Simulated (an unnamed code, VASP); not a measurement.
# GaP: VASP beside the unnamed code, part 3 of 3

One calculation is typed for both programs; each brings its own data sets. How far apart do they land? The structure shown comes from an earlier run, which isn't shown and may have moved the atoms alone.

VASP 6.6.1 and the unnamed code.

So far: The starting structure; the unnamed code: elastic constants, LDA, pair 1; VASP: elastic constants, LDA, pair 1; Side by side; the unnamed code: elastic constants, LDA, pair 2; VASP: elastic constants, LDA, pair 2.

## Step 8: unnamed code: elastic constants, LDA, pair 3

Level of this step: the unnamed code beside VASP: Kohn-Sham DFT, plane waves, LDA (unnamed code).

Elastic constants are differences of stresses under small strains, so they test the stress and the mesh. The cell compared in this pair holds 40.48 Å³, against 40.12 Å³ for the pair before.

The structure shown comes from an earlier run, which isn't shown and may have moved the atoms alone.

input.yaml reads:

```yaml
crystal:
  lattice:
    - [0.0, 2.72525, 2.72525]
    - [2.72525, 0.0, 2.72525]
    - [2.72525, 2.72525, 0.0]
  atoms:
    - { symbol: Ga, position: [0.0, 0.0, 0.0] }
    - { symbol: P, position: [0.25, 0.25, 0.25] }
kpoints:
  mp_grid: { grid: [8, 8, 8] }
hamiltonian:
  xc: lda
scf:
  occupations: { method: gaussian, width: 0.02 }
output:
  forces: true
  stress: true
  eigenvalues: true
elastic:
  mode: relaxed_ion
  stencil: two_point
```

Started as:

```
$ dft run input.yaml --threads 4 --pin off --max-ram 8192MiB --backend cpu --events-out ev --progress --plain --runs-dir out
```

Numbers of over 12 decimals in the logs are rounded to 6 here.

The program printed:

```text
[...]
Crystal: 2 atoms, lattice volume = 40.481 Å³
Basis set: ecut = 420 eV, 749 PW (Γ)
Bands: 13, of which v1, the nominal top of the filled ones, is band 9 counted from 1 (8 counted from 0)
Symmetry: 24 space group operations
[...]
k-points: 29 of 512 (time reversal used)
[...]
2.000e-3       3.0075       -4433.7525482       5   11289    817   relax 0 steps, max|allowed force component| 8.33e-17 eV/Å
[...]
δ    σ_23 (GPa)             F (eV)   n_scf  n_hpsi   n_pw
    -2.000e-3      -0.1359       -4433.7539713       2   13875    817   relax 3 steps, max|allowed force component| 6.98e-9 eV/Å
     2.000e-3       0.1360       -4433.7539713       2   13778    817   relax 2 steps, max|allowed force component| 2.42e-9 eV/Å
[key lines of the parts left out:]
SCF converged after 9 iterations
Free energy (F): -4433.754006 eV
Fermi energy:    7.586287 eV
P = ⅓ Tr σ = -2.7490 GPa (-27.490 kbar)
```

The job ended after 19 s (4 threads of Arm Neoverse N1, shared host; peak memory 0.38 GiB).

## Step 9: VASP: elastic constants, LDA, pair 3

The same cell, functional (in two slightly different forms), mesh and smearing now go to VASP, with its own data sets.

INCAR reads:

```
SYSTEM = GaP
PREC = Accurate
ENCUT = 500
EDIFF = 1E-08
NELM = 120
ISMEAR = 0
SIGMA = 0.02
LREAL = .FALSE.
ALGO = Normal
GGA = CA
NBANDS = 15
LORBIT = 11
LWAVE = .FALSE.
LCHARG = .FALSE.
ISIF = 3
IBRION = 6
NFREE = 2
POTIM = 0.015
NSW = 1
LASPH = .TRUE.
GGA_COMPAT = .FALSE.
EFERMI = MIDGAP
KPAR = 2
```

POSCAR reads:

```
GaP
1.0
    0.0000000000      2.7252500000      2.7252500000
    2.7252500000      0.0000000000      2.7252500000
    2.7252500000      2.7252500000      0.0000000000
Ga P
1 1
Direct
    0.0000000000      0.0000000000      0.0000000000
    0.2500000000      0.2500000000      0.2500000000
```

KPOINTS reads:

```
Automatic mesh
0
Gamma
8 8 8
0 0 0
```

Potentials, in the order of the species: Ga_d and P (LDA family, release 64).

Started as:

```
$ mpirun -np 2 vasp_std
```

The program printed:

```text
[... set-up lines as in an earlier step ...]
 entering main loop
       N       E                     dE             d eps       ncg     rms          rms(c)
DAV:   1     0.798651958744E+02    0.79865E+02   -0.88711E+03   886   0.167E+03
DAV:   2    -0.425440370947E+01   -0.84120E+02   -0.80094E+02   975   0.312E+02
DAV:   3    -0.106489184507E+02   -0.63945E+01   -0.63686E+01  1108   0.687E+01
DAV:   4    -0.107572312912E+02   -0.10831E+00   -0.10829E+00  1033   0.977E+00
[...]
DAV:  12    -0.104401771388E+02    0.19152E-06   -0.51364E-07  1084   0.777E-03    0.476E-03
DAV:  13    -0.104401771146E+02    0.24274E-07   -0.20553E-07  1150   0.458E-03    0.840E-04
DAV:  14    -0.104401771141E+02    0.43656E-09   -0.89424E-09   732   0.117E-03
   1 F= -.10440177E+02 E0= -.10440177E+02  d E =0.000000E+00
[... from here on, the cycles between the ionic steps are left out ...]
   2 F= -.10426461E+02 E0= -.10426461E+02  d E =0.000000E+00
   3 F= -.10446479E+02 E0= -.10446479E+02  d E =0.000000E+00
   9 F= -.10437706E+02 E0= -.10437706E+02  d E =0.000000E+00
  10 F= -.10437706E+02 E0= -.10437706E+02  d E =0.000000E+00
  11 F= -.10437706E+02 E0= -.10437706E+02  d E =0.000000E+00
  12 F= -.10437706E+02 E0= -.10437706E+02  d E =0.000000E+00
  13 F= -.10437706E+02 E0= -.10437706E+02  d E =0.000000E+00
  14 F= -.10439078E+02 E0= -.10439078E+02  d E =0.000000E+00
  15 F= -.10439078E+02 E0= -.10439078E+02  d E =0.000000E+00
  16 F= -.10439086E+02 E0= -.10439086E+02  d E =0.000000E+00
  17 F= -.10439086E+02 E0= -.10439086E+02  d E =0.000000E+00
 Finite differences progress:
  Degree of freedom:   8/  8
  Displacement:        2/  2
  Total:              16/ 16
```

Parts of OUTCAR (step 9):

```text
  Total       -0.6700469     -0.6677457     -0.6677457      0.0000000      0.1017478      0.0000000
  in kB      -26.5195863    -26.4285096    -26.4285096      0.0000000      4.0270466      0.0000000
  external PRESSURE =     -26.4588685 kB  Pullay stress =       0.0000000 kB

 POSITION                                       TOTAL-FORCE (eV/Angst)
 -----------------------------------------------------------------------------------
      0.00000      0.00000      0.00000        -0.145425      0.000000      0.000000
      1.34762      1.36262      1.36262         0.145425      0.000000      0.000000
 -----------------------------------------------------------------------------------
    total drift:                                0.000025     -0.000000     -0.000000

  FREE ENERGIE OF THE ION-ELECTRON SYSTEM (eV)
  ---------------------------------------------------
  free  energy   TOTEN  =       -10.4390862615 eV

  energy  without entropy=      -10.4390862615  energy(sigma->0) =      -10.43908626

[... 1 part as in an earlier step ...]

[... 2 further parts left out ...]
[key lines of the parts left out:]
E-fermi :   5.2721
```

Levels, forces or a CONTCAR printed for this step are those of its last displaced cell, not of the structure at rest.

## Step 10: Differences

Both answers:

```
 quantity  unnamed  VASP  difference
C11 (GPa)   129.6  132.8     -2.44 %
C22 (GPa)   129.6  132.8     -2.44 %
C33 (GPa)   129.6  132.8     -2.44 %
C12 (GPa)    51.6   54.8     -5.85 %
C13 (GPa)    51.6   54.8     -5.85 %
C23 (GPa)    51.6   54.8     -5.85 %
C44 (GPa)    68.0   68.3     -0.53 %
C55 (GPa)    68.0   68.3     -0.53 %
C66 (GPa)    68.0   68.3     -0.53 %
```

## Step 11: Results

| Quantity | Value |
| --- | --- |
| difference in C12 (elastic constants, LDA, pair 1) | -0.78 % |
| difference in C12 (elastic constants, LDA, pair 2) | -4.4 % |
| difference in C12 (elastic constants, LDA, pair 3) | -5.8 % |

**Reading.** The difference in C12 is -5.8 % (elastic constants, LDA, pair 3), beyond the 5 % picked in this series as the mark of a large difference. Such differences can come from data sets, numerical settings and the points named under the comparisons, not from the functional's error against experiment.

## Correction: elastic constants of a cell under stress

Step 6, named below, is in an earlier part.

The cell of VASP's elastic run in step 6 isn't at equilibrium: it stands at a pressure of -1.9 GPa. IBRION = 6 differentiates the stress times the volume, which gives the slope of stress against strain only at zero stress. Otherwise the constants that change the volume, C11 to C33, come out too low in a compressed cell and too high in a stretched one, each by about the size of the stress along its axis, and VASP doesn't warn of it.

The slopes can be measured directly. The cell is stretched and compressed by 1 % along x, y and z, the atoms are relaxed in each of the six cells, and the stresses are differenced. Six more cells at 0.5 % test the step. Changes to INCAR:

```diff
-ISIF = 3
+ISIF = 2
-IBRION = 6
+IBRION = 2
-NFREE = 2
-POTIM = 0.015
-NSW = 1
+NSW = 40
+EDIFFG = -0.002
```

The first run was on 2 MPI ranks of AMD EPYC 9R45 (Zen 5), shared host. The new runs used another build of VASP 6.6.1, on 2 MPI ranks of AMD EPYC (Zen 3) in a virtual machine, shared host. In GPa, with Cij and Cji averaged:

| constant | first run | from ±1 % | from ±0.5 % |
| --- | --- | --- | --- |
| C11 | 135.5 | 133.4 | 133.5 |
| C12 | 57.3 | 55.3 | 55.3 |
| mean of the nine (Voigt bulk modulus) | 83.4 | 81.4 | 81.4 |

Halving the strain moves no constant by more than 0.2 GPa. On average the direct constants lie 2.0 GPa below the first ones, close to the 1.9 GPa expected from the pressure. The shear constants weren't repeated. Relaxing the cell to zero stress before an elastic run avoids the question.

## Correction: elastic constants of a cell under stress

The cell of VASP's elastic run in step 9 isn't at equilibrium: it stands at a pressure of -2.7 GPa. IBRION = 6 differentiates the stress times the volume, which gives the slope of stress against strain only at zero stress. Otherwise the constants that change the volume, C11 to C33, come out too low in a compressed cell and too high in a stretched one, each by about the size of the stress along its axis, and VASP doesn't warn of it.

The slopes can be measured directly. The cell is stretched and compressed by 1 % along x, y and z, the atoms are relaxed in each of the six cells, and the stresses are differenced. Six more cells at 0.5 % test the step. Changes to INCAR:

```diff
-ISIF = 3
+ISIF = 2
-IBRION = 6
+IBRION = 2
-NFREE = 2
-POTIM = 0.015
-NSW = 1
+NSW = 40
+EDIFFG = -0.002
```

The first run was on 2 MPI ranks of AMD EPYC 9R45 (Zen 5), shared host. The new runs used another build of VASP 6.6.1, on 2 MPI ranks of AMD EPYC (Zen 4) in a virtual machine, shared host. In GPa, with Cij and Cji averaged:

| constant | first run | from ±1 % | from ±0.5 % | unnamed code |
| --- | --- | --- | --- | --- |
| C11 | 132.8 | 130.1 | 130.1 | 129.6 |
| C12 | 54.8 | 52.1 | 52.1 | 51.6 |
| mean of the nine (Voigt bulk modulus) | 80.8 | 78.1 | 78.1 | 77.6 |

Halving the strain moves no constant by more than 0.1 GPa. On average the direct constants lie 2.7 GPa below the first ones, close to the 2.7 GPa expected from the pressure. The unnamed code's mean less VASP's goes from -3.2 to -0.5 GPa. The shear constants weren't repeated. Relaxing the cell to zero stress before an elastic run avoids the question.

[Lines on the potential files, build, host, timing and source positions are cut from VASP's logs without a mark.]

[Logs are printed without paths, hosts, clocks, repeated set-up lines and the standing remarks that a program may print on its own settings, such as how far it seeks lower states.]

[Hosts, paths, dates, database ids (printed as entryN), source tags and the programs' standing remarks are cut or masked in the printed files.]

[VASP runs that did not converge can be left out without a line of their own.]
